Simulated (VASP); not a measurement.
Write the native input for VASP 6.6.1 that does the following.

* Task: relaxation of cell and atoms
* Functional: LDA
* Potentials or basis: VASP PAW LDA potentials, release 64 (Mg_sv)
* Cutoff: 600 eV
* k mesh: 8 × 8 × 5
* Occupations: gaussian, width 0.1 eV
* Spin: no spin polarisation
* Dipole correction: no
* Further INCAR settings: ALGO = Normal; EDIFF = 1e-07; IBRION = 2; EDIFFG = -0.02; NSW = 80; ISIF = 3

The structure of Mg lies in POSCAR:

```
Mg
1.0
    3.2093000000      0.0000000000      0.0000000000
   -1.6046500000      2.7793353300      0.0000000000
    0.0000000000      0.0000000000      5.2103000000
Mg
2
Direct
    0.3333333333      0.6666666667      0.2500000000
    0.6666666667      0.3333333333      0.7500000000
```

The input as run:

INCAR

```
SYSTEM = Mg
  PREC = Accurate
  ENCUT = 600
  EDIFF = 1E-7
  ISMEAR = 0
  SIGMA = 0.1
  LREAL = .FALSE.
  LASPH = .TRUE.
  NELM = 120
  ALGO = Normal
  ISIF = 3
  LWAVE = .FALSE.
  LCHARG = .FALSE.
  IBRION = 2
  NSW = 80
  EDIFFG = -0.02
  GGA_COMPAT = .FALSE.
  NELMIN = 4
```

KPOINTS

```
Automatic mesh
0
G
  8 8 5
  0 0 0
```

Potentials or basis: VASP PAW LDA potentials, release 64 (Mg_sv).

Launch:

```sh
$ cat potpaw_LDA.64/Mg_sv/POTCAR > POTCAR
$ mpirun -np 1 vasp_std > vasp.out
```

It gave:

```json
{"Relaxed volume": "21.36 Å³/atom", "Relaxed cell": "a = 3.117 Å, b = 3.117 Å, c = 5.078 Å, α = 90.00°, β = 90.00°, γ = 120.00°", "Space group after relaxing (to 0.1 Å)": "P6_3/mmc (No. 194)", "Energy gained by relaxing": "17.3 meV/atom", "Ionic steps": "3", "Pressure after relaxing": "0.0 GPa", "Band gap on the k mesh": "zero (bands 10 and 11 overlap by 2.32 eV)"}
```

Caveat: the cutoff is under 1.25 times the usual one of these potentials, so pressure, stress and relaxed cells hold a basis-set (Pulay) error.

Wall time 23 s on 1 thread of Intel(R) Xeon(R) 6975P-C (Granite Rapids) (shared host), peak memory 0.15 GiB.

Follow-up:

A setting needs another look in the VASP run above. ENCUT = 600 eV leaves little margin over the default cutoff (ENMAX) of the Mg_sv potential. An incomplete basis shows most in the stress, where it acts as a false pressure (Pulay stress), and so also in a relaxed cell. The usual choice for stresses is about 1.3 times the largest ENMAX.

So the calculation was run again with this line in the INCAR, and nothing else changed:

```
ENCUT = 650
```

|  | first run | second run |
| --- | --- | --- |
| relaxed volume per atom (Å³) | 21.36 | 21.27 |
| relaxed length of the first cell vector (Å) | 3.117 | 3.112 |
| relaxed length of the third cell vector (Å) | 5.078 | 5.071 |

Here the values hardly move, which could only be known by checking.

Both runs used VASP 6.6.1, the later one in a build with local bug fixes that don't change this comparison. The second took 26 s on one core of an Intel Xeon 6975P-C, on a shared host.
